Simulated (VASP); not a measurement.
Write the native input for VASP 6.6.1 that does the following.

| Quantity | Value |
| --- | --- |
| Task | G0W0 quasiparticle levels |
| Functional | PBE |
| Potentials or basis | VASP PAW PBE potentials, release 64 (Ga_d_GW, N_GW) |
| Cutoff | 500 eV |
| k mesh | 4 × 4 × 4 |
| Occupations | gaussian, width 0.01 eV |
| Spin | no spin polarisation |
| Dipole correction | no |
| GW scheme | G0W0 |
| GW iterations | 1 |
| Cutoff of the response function | 80 |
| Frequency points | 48 |
| Empty bands | 60 |
| Further INCAR settings | ALGO = EVGW0; EDIFF = 1e-08; NBANDS = 69 |

Crystal: GaN.

```
Ga N
1.0
     0.00000    2.10852    2.10852
     2.10852    0.00000    2.10852
     2.10852    2.10852    0.00000
Ga N
1 1
Cartesian
  2.1085 2.1085 2.1085
  0.0000 0.0000 0.0000
```

These files were run (other wordings do the same):

POSCAR

```
GaN
1.0
    0.0000000000      2.1085153689      2.1085153689
    2.1085153689      0.0000000000      2.1085153689
    2.1085153689      2.1085153689      0.0000000000
Ga N
1 1
Direct
    0.5000000000      0.5000000000      0.5000000000
    0.0000000000      0.0000000000      0.0000000000
```

INCAR.step1

```
PREC = Accurate
ENCUT = 500
EDIFF = 1E-8
ISMEAR = 0
SIGMA = 0.01
LREAL = False
LASPH = True
NELM = 60
ALGO = Normal
LWAVE = True
LCHARG = False
GGA = PE
```

INCAR.step2

```
PREC = Accurate
ENCUT = 500
EDIFF = 1E-8
ISMEAR = 0
SIGMA = 0.01
LREAL = False
LASPH = True
NELM = 1
ALGO = Exact
LWAVE = True
LCHARG = False
GGA = PE
NBANDS = 69
LOPTICS = True
ISTART = 1
```

INCAR.step3

```
PREC = Accurate
ENCUT = 500
EDIFF = 1E-8
ISMEAR = 0
SIGMA = 0.01
LREAL = False
LASPH = True
ALGO = EVGW0
LWAVE = False
LCHARG = False
GGA = PE
NELMGW = 1
NBANDS = 69
ENCUTGW = 80.0
NOMEGA = 48
PRECFOCK = Fast
ISTART = 1
NBANDSGW = 17
```

KPOINTS

```
regular mesh
0
Gamma
  4 4 4
```

Potentials or basis: VASP PAW PBE potentials, release 64 (Ga_d_GW, N_GW).

Launch:

```sh
$ cat potpaw_PBE.64/Ga_d_GW/POTCAR potpaw_PBE.64/N_GW/POTCAR > POTCAR
$ cp INCAR.step1 INCAR
$ mpirun -np 1 vasp_std > vasp.out
$ cp INCAR.step2 INCAR
$ mpirun -np 1 vasp_std > vasp.out
$ cp INCAR.step3 INCAR
$ mpirun -np 1 vasp_std > vasp.out
```

It gave:

| Property | Result |
| --- | --- |
| Band gap on the k mesh, mean-field level | 0.72 eV, indirect (least direct gap 2.80 eV) |
| Quasiparticle gap | 1.53 eV |
| Least direct quasiparticle gap | 3.64 eV |

Caveat: the k points lie up to 0.65 Å⁻¹ apart; screening cutoff and mesh are small and nothing is extrapolated, so the quasiparticle values aren't converged.

It took 35 s on 1 thread of Intel Xeon 6975P-C, with other jobs on the host, peak memory 0.18 GiB.

A second look at the settings:

There is a warning in the output of the VASP run above:

```
Automatic setting of frequency mesh for GW failed. Frequency mesh
properly not suitable for determining QP energies. Consider
increasing number of kpoints.
```

The frequency grid, with NOMEGA = 48 and OMEGAMAX left to VASP, is too coarse for a Kohn–Sham gap of 0.72 eV. The warning speaks of k-points, but it appears when OMEGAMAX/NOMEGA is more than about half the Kohn–Sham gap, and a denser frequency grid ends it on the same k mesh.

The run was repeated with these lines in the INCAR, all else as before:

```
NOMEGA = 96
OMEGAMAX = 30
```

The warning no longer appears. A third run, with NOMEGA = 192, tests whether that is enough.

|  | first run | second run | third run |
| --- | --- | --- | --- |
| quasiparticle gap (eV) | 1.53 | 1.55 | 1.53 |
| least direct quasiparticle gap (eV) | 3.64 | 3.62 | 3.61 |

Here the coarse grid did little harm: the three values of the gap lie within 0.02 eV, and those of the direct gap within 0.03 eV. That could only be known by checking. The k mesh, the bands and the response cutoff are unchanged, so this says nothing about their convergence.

All runs used VASP 6.6.1, the later ones in a build with local bug fixes that don't change this comparison. The second took 35 s on one core of an Intel Xeon 6975P-C, on a shared host.
